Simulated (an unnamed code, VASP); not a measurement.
# HfS2 in two plane-wave programs, part 2 of 2

Wanted: the spread between two codes on one cell, functional and k mesh.

VASP 6.6.1 and the unnamed code.

So far: Set-up; VASP: G0W0 gap, PBE.

**3. The unnamed code: G0W0 gap, PBE**

Level of this step: the unnamed code beside VASP: G0W0 on Kohn-Sham DFT, plane waves, PBE, G0W0 (unnamed code).

The unnamed code runs on its default PAW (the set named soft_2) files.

The same cell, functional and mesh now go to the unnamed code, which takes its cutoff from its data sets.

Input file input.yaml:

```yaml
crystal:
  lattice:
    - [3.6760608218, 0.0, 0.0]
    - [-1.8380304109, 3.1835620575, 0.0]
    - [0.0, 0.0, 6.05556247]
  atoms:
    - { symbol: Hf, position: [0.0, 0.0, 0.0] }
    - { symbol: S, position: [0.3333333333, 0.6666666667, 0.2388795108] }
    - { symbol: S, position: [0.6666666667, 0.3333333333, 0.7611204892] }
hamiltonian:
  xc: pbe
  pseudopotentials: { kind: paw }
kpoints:
  mp_grid: { grid: [6, 6, 4] }
scf:
  occupations: { method: fixed }
gw:
  n_empty_bands: 284
  ecut_chi: 150.0
  qp_bands: [v2, c2]
  qp_kpoints: band_edges
  screening: { model: contour_deformation }
```

Launch:

```bash
> dft run input.yaml --threads 4 --pin off --max-ram 9216MiB --backend cpu --events-out ev --progress --plain --runs-dir out
```

Numbers of over 12 decimals in the logs are rounded to 6 here.

Output:

```text
Engine: dft, aarch64-unknown-linux-gnu
Pseudopotentials: kind: paw
Pseudopotential: Hf, paw, valence charge 26, recommended cutoff 420 eV (normal), Hf.paw
Pseudopotential: S, paw, valence charge 6, recommended cutoff 420 eV (normal), S.paw
Functional definition: PBE
  parameter kappa = 0.804
  parameter beta = 0.066725
  exchange = pbe_x(kappa = kappa, mu = beta*pi^2/3)
  correlation = pbe_c(beta = beta)
Crystal: 3 atoms, lattice volume = 70.868 Å³
Basis set: ecut = 420 eV, 1389 PW (Γ)
Bands: 23, of which v1, the nominal top of the filled ones, is band 19 counted from 1 (18 counted from 0)
Symmetry: 12 space group operations
Space group: P-3m1 (ITA 164), of the structure as read, at distance tolerance 4.1e-5 Å
k-points: 24 of 144
Non-local potential: Hf, projectors of the file, l = 0: 3, l = 1: 2, l = 2: 2, l = 3: 3
Non-local potential: S, projectors of the file, l = 0: 2, l = 1: 2, l = 2: 2
PAW form: soft (Blöchl's): semilocal exchange-correlation on the pseudo side does not see the compensation charge
PAW one-centre angular grid: Hf, 590 points (default); XC on 64 Gauss nodes
PAW one-centre angular grid: S, 110 points (default); XC on 64 Gauss nodes
Initial density: superposition of atomic densities (neutral atoms: chi_scale 0, normalization atom), corrected by the library's trained network
Initial wavefunctions: pseudopotential atomic-orbital guess
Functional: x = pbe(κ = 0.804, μ = 0.219515), c = pbe(β = 0.066725)
SCF iter   1: F=—  HF=-17530.179948 eV  |F-HF|=—  |Δ(HF+E_count)|=         —  Δρ=1.34e-3  dr2=6.88e-4  ethr=1.77e-3  ⟨swp⟩=4.9  Hψ=2087  notcnv=0  defer=42
preconditioner: auto → Resta (q_TF=auto, 2.459 Å⁻¹)  ε∞=5.3  [insulator: Δε(μ)=1.197 eV  Ē_g=11.677 eV  n_scr=22 (ndim 8)  ℏωp=24.2 eV  f_vac=0.105  ε∞_Penn≈5.3]
SCF iter   2: F=—  HF=-17530.179546 eV  |F-HF|=—  |Δ(HF+E_count)|=   4.02e-4  Δρ=7.92e-4  dr2=2.53e-4  ethr=1.81e-6  ⟨swp⟩=2.7  Hψ=1267  notcnv=0  defer=45
SCF iter   3: F=—  HF=-17530.179873 eV  |F-HF|=—  |Δ(HF+E_count)|=   3.27e-4  Δρ=1.38e-4  dr2=3.16e-5  ethr=6.66e-7  ⟨swp⟩=2.0  Hψ=938  notcnv=0  defer=44
SCF iter   4: F=—  HF=-17530.179863 eV  |F-HF|=—  |Δ(HF+E_count)|=   1.00e-5  Δρ=9.25e-5  dr2=1.33e-5  ethr=8.31e-8  ⟨swp⟩=2.5  Hψ=945  notcnv=0  defer=2
SCF iter   5: F=—  HF=-17530.179871 eV  |F-HF|=—  |Δ(HF+E_count)|=   7.94e-6  Δρ=8.11e-5  dr2=9.43e-6  ethr=3.49e-8  ⟨swp⟩=2.1  Hψ=922  notcnv=0  defer=2
SCF iter   6: F=—  HF=-17530.179870 eV  |F-HF|=—  |Δ(HF+E_count)|=   1.05e-6  Δρ=1.91e-5  dr2=4.12e-7  ethr=2.48e-8  ⟨swp⟩=2.0  Hψ=903  notcnv=0  defer=3
SCF iter   7: F=-17530.179871 eV  HF=-17530.179870 eV  |F-HF|=3.66e-8  |Δ(HF+E_count)|=   5.43e-7  Δρ=5.26e-6  dr2=2.70e-8  ethr=2.63e-10  ⟨swp⟩=5.4  Hψ=1950  notcnv=0
SCF 1 converged in 7 iterations: F = -17530.179871 eV  dr2 = 2.70e-8
  greatest PAW one-centre occupation: 0.999 electrons in one spin orbital (limit 2), on the Hf atom at site 0 (counted from 0), in its partial waves of l = 0
NSCF: frozen V_eff on 24 k-points
G₀W₀ screening: q 1/24
G₀W₀ screening: q 2/24 (q-point 16)
G₀W₀ screening: q 3/24 (q-point 18)
G₀W₀ screening: q 4/24 (q-point 19)
G₀W₀ screening: q 5/24 (q-point 20)
G₀W₀ screening: q 6/24 (q-point 21)
G₀W₀ screening: q 7/24 (q-point 4)
G₀W₀ screening: q 8/24 (q-point 5)
G₀W₀ screening: q 9/24 (q-point 6)
G₀W₀ screening: q 10/24 (q-point 7)
G₀W₀ screening: q 11/24 (q-point 8)
G₀W₀ screening: q 12/24 (q-point 9)
G₀W₀ screening: q 13/24 (q-point 10)
G₀W₀ screening: q 14/24 (q-point 11)
G₀W₀ screening: q 15/24 (q-point 13)
G₀W₀ screening: q 16/24 (q-point 15)
G₀W₀ screening: q 17/24
G₀W₀ screening: q 18/24 (q-point 23)
G₀W₀ screening: q 19/24 (q-point 12)
G₀W₀ screening: q 20/24 (q-point 14)
G₀W₀ screening: q 21/24 (q-point 2)
G₀W₀ screening: q 22/24
G₀W₀ screening: q 23/24 (q-point 24)
G₀W₀ screening: q 24/24 (q-point 3)
G₀W₀ self-energy: k 1/18
G₀W₀ self-energy: k 2/18
G₀W₀ self-energy: k 3/18
G₀W₀ self-energy: k 4/18
G₀W₀ self-energy: k 5/18
G₀W₀ self-energy: k 6/18
G₀W₀ self-energy: k 7/18
G₀W₀ self-energy: k 8/18
G₀W₀ self-energy: k 9/18
G₀W₀ self-energy: k 10/18
G₀W₀ self-energy: k 11/18
G₀W₀ self-energy: k 12/18
G₀W₀ self-energy: k 13/18
G₀W₀ self-energy: k 14/18
G₀W₀ self-energy: k 15/18
G₀W₀ self-energy: k 16/18
G₀W₀ self-energy: k 17/18
G₀W₀ self-energy: k 18/18
SCF converged after 7 iterations
Free energy (F): -17530.179871 eV
Harris-Foulkes:  -17530.179870 eV  (|F-HF|=3.66e-8)
Internal energy: -17530.179871 eV  (E = F + TS)
E sigma→0 (E₀):  -17530.179871 eV
Fermi energy:    8.154416 eV
--- Per-component energies (eV) ---
  E_band       = -241.282035
  E_kinetic    = 632.212689
  E_local      = -8435.549116  (includes V_loc(G=0)·N_el)
  E_nonlocal   = -1187.130825
  E_hartree    = 3886.445642
  E_xc         = -493.321641
  E_vxc        = -439.745627  (∫ρ·V_xc dr)
  E_paw        = -8126.988529  (= ΣΔE_a)
  E_vpaw       = 1416.040566  (= ΣTr[D̂ρ^β])
  E_aug_tail   = 0.000002  (compensation charges beyond the density's cutoff)
  E_ewald      = -3805.848093
  E_smearing   = -0.000000  (= −TS)
  E_closure    = -0.000000  (closes the sum)
  Σ components = -17530.179871   (vs F -17530.179871, Δ=0.00e0)
--- Band table (eV; the first three rows and the last of 24) ---
  k-point 0: bands = [... 15 lower, 5.4965, 8.1113, 8.1113, 8.1544, 10.1707, 10.1707, 10.8080, 13.4888]
  k-point 1: bands = [... 15 lower, 5.5109, 7.4087, 8.0630, 8.0630, 10.1552, 10.1552, 10.9505, 13.7268]
  k-point 2: bands = [... 15 lower, 5.5256, 6.6045, 8.0153, 8.0153, 10.1396, 10.1396, 11.0157, 13.8932]
  k-point 23: bands = [... 15 lower, 4.6631, 6.1557, 6.4565, 6.4565, 10.9101, 11.5326, 11.5326, 14.2611]
--- G₀W₀: contour deformation, 7 samples at zero and on the imaginary axis and 1 off it, 144 q-points, 284 empty bands' worth ---
  eigenvalues of the whole cell's RPA ε∞ on this k-mesh (on a slab, of 1 + 4πα/V) = 4.3103, 10.6097, 10.6097; static W/v taken at q = 0 is 0.109314
  bands read: the sum over 303 bands ends inside a degenerate multiplet in 1 slot, whose members it reads at an even weight; the widest, k=22: bands 303 to 304 (counted from 1) at 1/2 each
  gw.qp_kpoints: band_edges: 18 of 24 stored k-points solved, in 1 pass; an edge of the gap read off the rows below is read off those points alone
    valence top: of the k-points left out ik 15 came nearest to being solved in a further pass, in band 19 (counted from 1, as in the quasiparticle table): it holds the edge there only if its correction is more favourable than any solved in that band by at least 0.540 eV; those differ by 0.107 eV
    conduction bottom: of the k-points left out ik 19 came nearest to being solved in a further pass, in band 20 (counted from 1, as in the quasiparticle table): it holds the edge there only if its correction is more favourable than any solved in that band by at least 0.826 eV; those differ by 0.124 eV
    ik  band        ε_KS         Σx   Σc(E_QP)       V_xc       Z   E_QP_lin       E_QP  E_QP is
     0    18      8.1113   -18.5887     1.6841   -16.2670  0.7464     7.4659     7.4738  root
     0    19      8.1544   -18.2905     1.8010   -15.8468  0.7391     7.5028     7.5117  root
     0    20     10.1707   -10.6957    -4.7630   -15.8701  0.7511    10.5860    10.5822  root
     0    21     10.1707   -10.6957    -4.7630   -15.8701  0.7511    10.5860    10.5822  root
     1    18      8.0630   -18.5459     1.7036   -16.2018  0.7459     7.4144     7.4226  root
     1    19      8.0630   -18.5459     1.7036   -16.2018  0.7459     7.4144     7.4226  root
     1    20     10.1552   -10.6612    -4.7536   -15.8239  0.7514    10.5682    10.5644  root
     1    21     10.1552   -10.6612    -4.7536   -15.8239  0.7514    10.5682    10.5644  root
     2    18      8.0153   -18.5063     1.7239   -16.1389  0.7453     7.3635     7.3719  root
     2    19      8.0153   -18.5063     1.7239   -16.1389  0.7453     7.3635     7.3719  root
     2    20     10.1396   -10.6266    -4.7439   -15.7774  0.7518    10.5502    10.5465  root
     2    21     10.1396   -10.6266    -4.7439   -15.7774  0.7518    10.5502    10.5465  root
     3    18      7.5356   -18.0994     1.6903   -15.7827  0.7422     6.9004     6.9092  root
     3    19      8.1236   -18.3544     1.8358   -15.8872  0.7377     7.4837     7.4923  root
     3    20     10.0751   -10.4292    -4.5488   -15.3410  0.7520    10.4409    10.4380  root
     3    21     10.8859   -11.0919    -4.9323   -16.4147  0.7365    11.2811    11.2764  root
     4    18      7.5718   -18.1112     1.6635   -15.8247  0.7428     6.9403     6.9488  root
     4    19      7.8146   -18.1149     1.9195   -15.5445  0.7361     7.1535     7.1637  root
     4    20     10.0480   -10.3578    -4.5652   -15.2864  0.7528    10.4142    10.4113  root
     4    21     10.8819   -11.1064    -4.9082   -16.4012  0.7368    11.2730    11.2684  root
     5    18      7.2981   -17.7352     2.1550   -14.8962  0.7297     6.5997     6.6141  root
     5    19      7.4843   -18.0348     1.7092   -15.6947  0.7417     6.8444     6.8534  root
     5    20     10.0274   -10.3521    -4.5261   -15.2334  0.7540    10.3853    10.3826  root
     5    21     10.8899   -11.1222    -4.9255   -16.4372  0.7363    11.2839    11.2793  root
[...]
20    18      6.2427   -18.3784     2.5332   -15.2078  0.7064     5.5933     5.6053  root
    20    19      6.7983   -18.0240     2.4124   -14.9207  0.7201     6.0910     6.1074  root
    20    20     10.3393   -10.7012    -4.4163   -15.4305  0.7458    10.6548    10.6523  root
    20    21     11.4990   -10.7236    -5.2289   -16.3476  0.7284    11.8990    11.8941  root
    23    18      6.4565   -18.5270     2.4669   -15.4496  0.7056     5.8338     5.8460  root
    23    19      6.4565   -18.5270     2.4669   -15.4496  0.7056     5.8338     5.8460  root
    23    20     10.9101   -10.3943    -5.2241   -16.0305  0.7402    11.3272    11.3222  root
    23    21     11.5326   -10.5823    -5.2012   -16.1628  0.7259    11.9164    11.9120  root
```

Elapsed: 6.3 min, on 4 threads of Arm Neoverse V1, shared host; peak memory 1 GiB; 24 min of CPU time.

In the SCF lines HF is the Harris–Foulkes energy and dr2 the Hartree energy of the density residual, in eV; the loop may stop once dr2 is under the threshold and the program's other checks hold. Hψ counts applications of the Hamiltonian.

**4. Comparison**

Known differences besides the PAW data sets themselves: the two programs' PAW sets differ in cores and partial waves, which matters most in GW; the data sets hold 38 valence electrons in the unnamed code (default PAW (the set named soft_2) files) and 24 in VASP; the cutoff is 420 eV in the unnamed code and 330 eV in VASP; the unnamed code integrates over frequency by contour deformation, VASP on a grid of NOMEGA points. Total energies have different zeros and are not compared.

Both answers:

```tsv
quantity	unnamed code	VASP	difference
G0W0 gap on the mesh (eV)	2.15	2.41	-0.26
PBE gap under it (eV)	1.20	1.20	0.00
```

**5. Looking for the cause**

The difference is large enough to ask for its cause, so further runs change the set-up of one program at a time, as the table lists.

```tsv
run	difference in G0W0 gap on the mesh (eV)
as above	-0.26
The unnamed code's larger PAW set (cutoff 620 eV)	-0.28
norm-conserving potentials (cutoff 789 eV)	-0.24
```

Wall times of the further runs, in the table's order: the unnamed code 7.3 min and the unnamed code 6 min, on 4 threads of Arm Neoverse V1, shared host.

**6. What came out**

| Property | Result |
| --- | --- |
| difference in G0W0 gap on the mesh (G0W0 gap, PBE) | -0.26 eV |

In words: The difference in G0W0 gap on the mesh is -0.26 eV (G0W0 gap, PBE), beyond the 0.15 eV picked in this series as the mark of a large difference. For G0W0 gap, PBE: no further run halves the difference in G0W0 gap on the mesh; only the unnamed code's side was varied, and the unnamed code's runs with other potentials lie closer to each other than to VASP, which for this quantity points to VASP's side; this was not tested here. How closely two codes agree says nothing of how well the functional describes the real material.

**Correction: the frequency grid was too coarse**

The run discussed here is shown in an earlier part, not in this one.

Before these numbers are used, one warning in the log of VASP's G0W0 run needs an answer:

```text
 -----------------------------------------------------------------------------
|                                                                             |
|           W    W    AA    RRRRR   N    N  II  N    N   GGGG   !!!           |
|           W    W   A  A   R    R  NN   N  II  NN   N  G    G  !!!           |
|           W    W  A    A  R    R  N N  N  II  N N  N  G       !!!           |
|           W WW W  AAAAAA  RRRRR   N  N N  II  N  N N  G  GGG   !            |
|           WW  WW  A    A  R   R   N   NN  II  N   NN  G    G                |
|           W    W  A    A  R    R  N    N  II  N    N   GGGG   !!!           |
|                                                                             |
|     Automatic setting of frequency mesh for GW failed. Frequency mesh       |
|     properly not suitable for determining QP energies. Consider             |
|     increasing number of kpoints.                                           |
|                                                                             |
 -----------------------------------------------------------------------------
```

With NOMEGA = 48 and the range left to VASP, the grid reaches 351 eV, and near 10 eV its points lie 0.79 eV apart. Its first step, 0.93 eV, is too large beside a starting gap of 1.20 eV. The warning suggests more k points, but the grid itself can be refined on the same mesh. A coarse grid also brings a wide broadening, because the default CSHIFT goes as OMEGAMAX/NOMEGA, and that shifts the quasiparticle levels.

The cure is more frequencies, with the end of the grid's dense part (OMEGAMAX) set by hand. CSHIFT is fixed as well, or the broadening would change with every grid. After a fresh ground state and empty bands, the GW step runs with these changes:

```diff
-NOMEGA = 48
+NOMEGA = 384
+MAXMEM = 1400
+OMEGAMAX = 30
+CSHIFT = 0.2
```

MAXMEM only caps each rank's memory. All runs of the test:

| run | NOMEGA | OMEGAMAX (eV) | CSHIFT (eV) | spacing near 10 eV (eV) | grid warning | gap (eV) |
| --- | --- | --- | --- | --- | --- | --- |
| first run | 48 | default | default | 0.79 | yes | 2.410 |
| the same again | 48 | default | default | 0.79 | yes | 2.410 |
| test | 192 | 30 | 0.4 | 0.31 | no | 2.205 |
| test | 192 | 30 | 0.2 | 0.31 | no | 2.184 |
| rerun | 384 | 30 | 0.2 | 0.15 | no | 2.182 |

Doubling the grid from 192 to 384 points moves the gap by 3 meV, and the warning is gone. Halving the broadening from 0.4 to 0.2 eV moves it by 21 meV. That leaves about 0.02 eV of doubt from the frequency integration. Differences are taken before rounding. The first run was on 8 MPI ranks of AMD EPYC 7R43 (Zen 3), shared host. The new runs used another build of VASP 6.6.1, on 8 MPI ranks of AMD EPYC (Zen 4) in a virtual machine, shared host.

The quasiparticle gap on this mesh is 2.18 eV, not 2.41 eV: the first grid put it 0.23 eV (10 %) too high. The GW correction to the starting gap is +0.98 eV in place of +1.21 eV. Anything else that rests on VASP's first quasiparticle levels still carries the first grid's error. The reruns keep the bands, response cutoff and k mesh of the first, so they say nothing about convergence in those.

Beside the unnamed code, whose run is unchanged:

| quantity (eV) | unnamed code | VASP, first | VASP, rerun | difference, first | difference, rerun |
| --- | --- | --- | --- | --- | --- |
| G0W0 gap | 2.15 | 2.41 | 2.18 | -0.26 | -0.03 |

The two programs' G0W0 gaps were 0.26 eV apart, and now are 0.03 eV apart. Most of the first difference came from VASP's frequency grid.

[Lines on the potential files, build, host, timing and source positions are cut from VASP's logs without a mark.]

[Logs are printed without paths, hosts, clocks, repeated set-up lines and the standing remarks that a program may print on its own settings, such as how far it seeks lower states.]

[Hosts, paths, dates, database ids (printed as entryN), source tags and the programs' standing remarks are cut or masked in the printed files.]
